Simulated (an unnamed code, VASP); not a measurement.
# GaBAs2 (CuAu-ordered zincblende type (invented)): VASP beside the unnamed code, part 3 of 3

Wanted: the spread between two codes on one cell, functional and k mesh. The cell is generated by rule, not measured, and may not be a known phase. The cell is taken from a series of runs on this material, whose earlier steps may have relaxed, scaled, displaced or heated it; both programs get it as it stands.

VASP 6.6.1 and the unnamed code.

So far: The starting structure; the unnamed code: zone-centre phonons, PBE; VASP: zone-centre phonons, PBE.

### Step 3. VASP: zone-centre phonons, PBE (continued)

Level of this step: PBE; plane waves and PAW (B, Ga_d, As); invented cell (VASP).

Numbers of over 12 decimals in the logs are rounded to 6 here.

From OUTCAR (step 3):

```text
ion  position               nearest neighbor table
   1  0.000  0.000  0.000-   3 2.17   4 2.17   3 2.17   4 2.17
   2  0.500  0.500  0.500-   3 2.42   4 2.42   4 2.42   3 2.42
   3  0.000  0.500  0.212-   1 2.17   1 2.17   2 2.42   2 2.42
   4  0.500  0.000  0.788-   1 2.17   1 2.17   2 2.42   2 2.42

  LATTYP: Found a simple tetragonal cell.
 ALAT       =     3.6873156440
 C/A-ratio  =     1.4699010882

 Subroutine GETGRP returns: Found  8 space group operations
 (whereof  8 operations were pure point group operations)

The static configuration has the point symmetry D_2d.

 Found    105 irreducible k-points:

   k-points           NKPTS =    105   k-points in BZ     NKDIM =    105   number of bands    NBANDS=     19

   dimension x,y,z NGX =    28 NGY =   28 NGZ =   40
   dimension x,y,z NGXF=    56 NGYF=   56 NGZF=   80

   ENCUT  =  500.0 eV  36.75 Ry    6.06 a.u.   6.72  6.72  9.88*2*pi/ulx,y,z

   NELECT =      26.0000    total number of electrons

 k-points in reciprocal lattice and weights: Automatic mesh
   0.00000000  0.00000000  0.00000000       0.001
   0.10000000  0.00000000  0.00000000       0.005
   0.20000000  0.00000000  0.00000000       0.005
   0.30000000  0.00000000  0.00000000       0.005
   0.40000000  0.00000000  0.00000000       0.005
   0.50000000  0.00000000  0.00000000       0.003
   0.10000000  0.10000000  0.00000000       0.005
   0.20000000  0.10000000  0.00000000       0.010
   0.30000000  0.10000000  0.00000000       0.010
[...]
0.000000000  3.687315644  0.000000000     0.000000000  0.271199999  0.000000000
     0.000000000  0.000000000  5.419989278     0.000000000  0.000000000  0.184502210

 POSITION                                       TOTAL-FORCE (eV/Angst)
 -----------------------------------------------------------------------------------
      0.00000      0.00000      0.00000         0.000000     -0.000000      0.000000
      1.84366      1.84366      2.70999        -0.000000      0.000000      0.000000
      0.00000      1.84366      1.14904         0.000000     -0.000000      0.009598
      1.84366      0.00000      4.27095         0.000000     -0.000000     -0.009598
 -----------------------------------------------------------------------------------
    total drift:                                0.000000      0.000000      0.000000

 MACROSCOPIC STATIC DIELECTRIC TENSOR (including local field effects in DFT)
 ------------------------------------------------------
          14.398205    -0.000000     0.000000
           0.000000    14.398205     0.000000
           0.000000     0.000000    13.243145
 ------------------------------------------------------

 PIEZOELECTRIC TENSOR (including local field effects)  for field in x, y, z        (C/m^2)
          XX          YY          ZZ          XY          YZ          ZX
  --------------------------------------------------------------------------------
  x     0.00000     0.00000     0.00000     0.00000     0.00000     0.66938
  y    -0.00000     0.00000     0.00000     0.00000    -0.66938     0.00000
  z     0.47513    -0.47513     0.00000     0.00000     0.00000     0.00000

 BORN EFFECTIVE CHARGES (including local field effects) (in |e|, cummulative output)
 ---------------------------------------------------------------------------------
 ion    1
    1     0.89209     0.00000    -0.00000
    2     0.00000     0.89209    -0.00000
    3     0.00000     0.00000     0.26864
 ion    2
    1     1.73196     0.00000     0.00000
    2     0.00000     1.73196    -0.00000
    3     0.00000     0.00000     2.01102
 ion    3
    1    -0.91838     0.00000     0.00000
    2     0.00000    -1.70568     0.00000
    3     0.00000     0.00000    -1.13983
 ion    4
    1    -1.70568     0.00000     0.00000
    2     0.00000    -0.91838     0.00000
    3     0.00000     0.00000    -1.13983

 Eigenvectors and eigenvalues of the dynamical matrix
 ----------------------------------------------------

   1 f  =   17.807908 THz   111.890388 2PiTHz  594.007883 cm-1    73.647558 meV
             X         Y         Z           dx          dy          dz
      0.000000  0.000000  0.000000    -0.000000   -0.000000    0.970894
      1.843658  1.843658  2.709995    -0.000000   -0.000000   -0.035114
      0.000000  1.843658  1.149037     0.000000    0.000000   -0.167528
      1.843658  0.000000  4.270952     0.000000    0.000000   -0.167528

   2 f  =   15.152707 THz    95.207268 2PiTHz  505.439909 cm-1    62.666534 meV
             X         Y         Z           dx          dy          dz
      0.000000  0.000000  0.000000     0.394458   -0.853742   -0.000000
      1.843658  1.843658  2.709995     0.030034   -0.065003    0.000000
      0.000000  1.843658  1.149037    -0.047955    0.283206   -0.000000
      1.843658  0.000000  4.270952    -0.130851    0.103791    0.000000

   3 f  =   15.152707 THz    95.207268 2PiTHz  505.439909 cm-1    62.666534 meV
             X         Y         Z           dx          dy          dz
      0.000000  0.000000  0.000000    -0.853742   -0.394458    0.000000
      1.843658  1.843658  2.709995    -0.065003   -0.030034   -0.000000
      0.000000  1.843658  1.149037     0.103791    0.130851    0.000000
      1.843658  0.000000  4.270952     0.283206    0.047955    0.000000

   4 f  =    8.566314 THz    53.823739 2PiTHz  285.741484 cm-1    35.427413 meV
             X         Y         Z           dx          dy          dz
      0.000000  0.000000  0.000000     0.000000   -0.000000    0.101998
      1.843658  1.843658  2.709995     0.000000    0.000000   -0.834393
      0.000000  1.843658  1.149037    -0.000000    0.000000    0.383005
      1.843658  0.000000  4.270952     0.000000   -0.000000    0.383005

   5 f  =    8.230024 THz    51.710767 2PiTHz  274.524054 cm-1    34.036629 meV
             X         Y         Z           dx          dy          dz
      0.000000  0.000000  0.000000    -0.007610   -0.097986   -0.000000
      1.843658  1.843658  2.709995     0.051544    0.663677    0.000000
      0.000000  1.843658  1.149037    -0.056471    0.123426    0.000000
      1.843658  0.000000  4.270952     0.009586   -0.727119   -0.000000

   6 f  =    8.230024 THz    51.710767 2PiTHz  274.524054 cm-1    34.036629 meV
             X         Y         Z           dx          dy          dz
      0.000000  0.000000  0.000000    -0.097986    0.007610   -0.000000
      1.843658  1.843658  2.709995     0.663677   -0.051544    0.000000
      0.000000  1.843658  1.149037    -0.727119   -0.009586   -0.000000
      1.843658  0.000000  4.270952     0.123426    0.056471   -0.000000

   7 f  =    7.573913 THz    47.588296 2PiTHz  252.638529 cm-1    31.323171 meV
             X         Y         Z           dx          dy          dz
      0.000000  0.000000  0.000000    -0.000000   -0.000000    0.000000
      1.843658  1.843658  2.709995     0.000000    0.000000   -0.000000
      0.000000  1.843658  1.149037    -0.000000    0.000000   -0.707107
      1.843658  0.000000  4.270952    -0.000000   -0.000000    0.707107

   8 f  =    3.318630 THz    20.851568 2PiTHz  110.697583 cm-1    13.724745 meV
             X         Y         Z           dx          dy          dz
      0.000000  0.000000  0.000000    -0.242641   -0.014371    0.000000
      1.843658  1.843658  2.709995     0.497318    0.029456   -0.000000
      0.000000  1.843658  1.149037     0.359476   -0.044366    0.000000
      1.843658  0.000000  4.270952    -0.749053    0.021292    0.000000

   9 f  =    3.318630 THz    20.851568 2PiTHz  110.697583 cm-1    13.724745 meV
             X         Y         Z           dx          dy          dz
      0.000000  0.000000  0.000000    -0.014371    0.242641   -0.000000
      1.843658  1.843658  2.709995     0.029456   -0.497318    0.000000
      0.000000  1.843658  1.149037     0.021292    0.749053   -0.000000
      1.843658  0.000000  4.270952    -0.044366   -0.359476    0.000000

  10 f/i=    0.001482 THz     0.009314 2PiTHz    0.049449 cm-1     0.006131 meV
             X         Y         Z           dx          dy          dz
      0.000000  0.000000  0.000000    -0.000000   -0.000000    0.216704
      1.843658  1.843658  2.709995    -0.000000   -0.000000    0.550051
      0.000000  1.843658  1.149037    -0.000000   -0.000000    0.570300
      1.843658  0.000000  4.270952    -0.000000   -0.000000    0.570300

  11 f/i=    0.004953 THz     0.031118 2PiTHz    0.165199 cm-1     0.020482 meV
             X         Y         Z           dx          dy          dz
      0.000000  0.000000  0.000000    -0.071547   -0.204126   -0.000000
      1.843658  1.843658  2.709995    -0.182243   -0.519945   -0.000000
      0.000000  1.843658  1.149037    -0.188675   -0.537416   -0.000000
      1.843658  0.000000  4.270952    -0.188367   -0.538296   -0.000000

  12 f/i=    0.004953 THz     0.031118 2PiTHz    0.165199 cm-1     0.020482 meV
             X         Y         Z           dx          dy          dz
      0.000000  0.000000  0.000000     0.204126   -0.071547    0.000000
      1.843658  1.843658  2.709995     0.519945   -0.182243    0.000000
      0.000000  1.843658  1.149037     0.538296   -0.188367    0.000000
      1.843658  0.000000  4.270952     0.537416   -0.188675    0.000000

 MACROSCOPIC STATIC DIELECTRIC TENSOR IONIC CONTRIBUTION
 ------------------------------------------------------
           1.726783    -0.000000     0.000000
          -0.000000     1.726783    -0.000000
           0.000000    -0.000000     0.729483
 ------------------------------------------------------

 ELASTIC MODULI CONTR FROM IONIC RELAXATION (kBar)
 Direction    XX          YY          ZZ          XY          YZ          ZX
 --------------------------------------------------------------------------------
 XX        -162.3159    149.6070      0.7299      0.0000      0.0000     -0.0000
 YY         149.6070   -162.3159      0.7299      0.0000     -0.0000      0.0000
 ZZ           0.7299      0.7299     -0.0838      0.0000      0.0000      0.0000
 XY           0.0000      0.0000      0.0000      0.0000      0.0000      0.0000
 YZ           0.0000     -0.0000      0.0000      0.0000   -158.4069     -0.0000
 ZX          -0.0000      0.0000      0.0000      0.0000     -0.0000   -192.8744
 --------------------------------------------------------------------------------

 PIEZOELECTRIC TENSOR IONIC CONTR  for field in x, y, z        (C/m^2)
          XX          YY          ZZ          XY          YZ          ZX
  --------------------------------------------------------------------------------
  x    -0.00000     0.00000     0.00000     0.00000    -0.00000    -0.48196
  y     0.00000    -0.00000    -0.00000     0.00000     0.43697     0.00000
  z    -0.31499     0.31499     0.00000     0.00000     0.00000    -0.00000
```

The gap is read on the k-mesh alone, so it is an upper bound where the band edges lie off the mesh. Energies printed during the response cycles are not total energies of the cell. With a direct gap this small, the dielectric response converges slowly with the mesh, so tensor and charges are uncertain; a mesh that holds the point of the least gap tends to give too large a tensor.

### Step 4. Side by side

Known differences besides the potentials themselves: fixed occupations in the unnamed code, narrow Gaussian smearing in VASP; VASP's response is taken on the typed mesh, the unnamed code refines its own for the field response alone; the data sets hold 46 valence electrons in the unnamed code (on its default PAW (the set named soft_2) files) and 26 in VASP; the cutoff is 420 eV in the unnamed code and 500 eV in VASP. Total energies have different zeros and are not compared.

Both answers:

```csv
quantity,unnamed code,VASP,difference
ε∞ xx,13.02,14.40,-9.56 %
ε∞ yy,13.02,14.40,-9.56 %
ε∞ zz,13.31,13.24,+0.53 %
Born charge of B1 (mean of the diagonal) (e),0.67,0.68,-0.01
Born charge of Ga2 (mean of the diagonal) (e),1.80,1.82,-0.03
Born charge of As3 (mean of the diagonal) (e),-1.24,-1.25,+0.02
optical mode 1 to 2 (cm⁻¹),111.5,110.7,+0.71 %
optical mode 3 (cm⁻¹),251.8,252.6,-0.33 %
optical mode 4 to 5 (cm⁻¹),273.7,274.5,-0.29 %
optical mode 6 (cm⁻¹),284.9,285.7,-0.29 %
optical mode 7 to 8 (cm⁻¹),500.2,505.4,-1.04 %
optical mode 9 (cm⁻¹),591.2,594.0,-0.47 %
```

Modes are paired by rising frequency, not by their patterns, so a pair may set unlike modes beside each other; they are those without the splitting of longitudinal modes.

### Step 5. What came out

* difference in ε∞ xx (zone-centre phonons, PBE): -9.6 %

In words: The difference in ε∞ xx is -9.6 % (zone-centre phonons, PBE), beyond the 5 % picked in this series as the mark of a large difference. The data sets hold unlike numbers of valence electrons (46 in the unnamed code and 26 in VASP), so part of the differences comes from the potentials. What causes the difference of the zone-centre phonons, PBE pair stays open here. Such differences can come from data sets, numerical settings and the points named under the comparisons, not from the functional's error against experiment.

What the underlying runs cost (PBE, GaBAs2, 4 atoms, k-mesh 10×10×8), on shared hosts:

| program | run | cutoff | hardware | wall time |
| --- | --- | --- | --- | --- |
| VASP | DFPT phonons and dielectric response | 500 eV | 2 MPI ranks of Intel Xeon 6975P-C (Granite Rapids) | not given |
| unnamed code | DFPT phonons | 420 eV | 2 threads of Intel Xeon 6975P-C (Granite Rapids) | 4.8 min |

### Going back: too coarse a k mesh for the dielectric tensor

The dielectric tensor of VASP's phonon run of GaBAs2 at PBE comes from a 10×10×8 mesh. It converges far more slowly with the k mesh than the energy does, because the transitions with the least energy weigh most and often lie in a small part of the zone. VASP doesn't warn of that, so only denser meshes can show it.

The rerun has a denser mesh (without the modes, to save time). Changes to INCAR:

```diff
-IBRION = 8
-KPAR = 2
```

KPOINTS:

```
Automatic mesh
0
Gamma
30 30 24
0 0 0
```

VASP rounds the bands to 20 for these ranks. The runs of the test:

| run | k mesh | ε∞ xx | ε∞ zz |
| --- | --- | --- | --- |
| first run | 10×10×8 | 14.398 | 13.243 |
| the same again | 10×10×8 | 14.398 | 13.243 |
| test | 15×15×12 | 13.413 | 13.244 |
| test | 20×20×16 | 13.164 | 13.260 |
| rerun | 30×30×24 | 13.062 | 13.269 |

The last step of the series changes these results by at most 0.103 in ε∞, which is about how well the rerun is converged in this setting. The first run was on 2 MPI ranks of Intel Xeon 6975P-C (Granite Rapids), shared host. The new runs used another build of VASP 6.6.1, and the rerun was on 4 MPI ranks of AMD EPYC (Zen 3) in a virtual machine, shared host.

ε∞ xx goes from 14.398 to 13.062 (-9.3 %). The new values replace the first ones. The other numbers above are still those of the first settings.

Beside the unnamed code, whose run is unchanged and keeps its own mesh (differences are the unnamed code less VASP):

| quantity | unnamed code | VASP, first | VASP, rerun | difference, first | difference, rerun |
| --- | --- | --- | --- | --- | --- |
| ε∞ xx | 13.022 | 14.398 | 13.062 | -1.376 | -0.040 |
| ε∞ zz | 13.314 | 13.243 | 13.269 | +0.071 | +0.044 |
| mean Born charge of the first B (e) | 0.673 | 0.684 | 0.656 | -0.011 | +0.017 |
| mean Born charge of the first Ga (e) | 1.799 | 1.825 | 1.792 | -0.026 | +0.007 |
| mean Born charge of the first As (e) | -1.236 | -1.255 | -1.224 | +0.019 | -0.012 |

The rerun lies closer to the unnamed code in some rows, and farther from it in others.

[Lines on the potential files, build, host, timing and source positions are cut from VASP's logs without a mark.]

[Logs are printed without paths, hosts, clocks, repeated set-up lines and the standing remarks that a program may print on its own settings, such as how far it seeks lower states.]

[Hosts, paths, dates, database ids (printed as entryN), source tags and the programs' standing remarks are cut or masked in the printed files.]
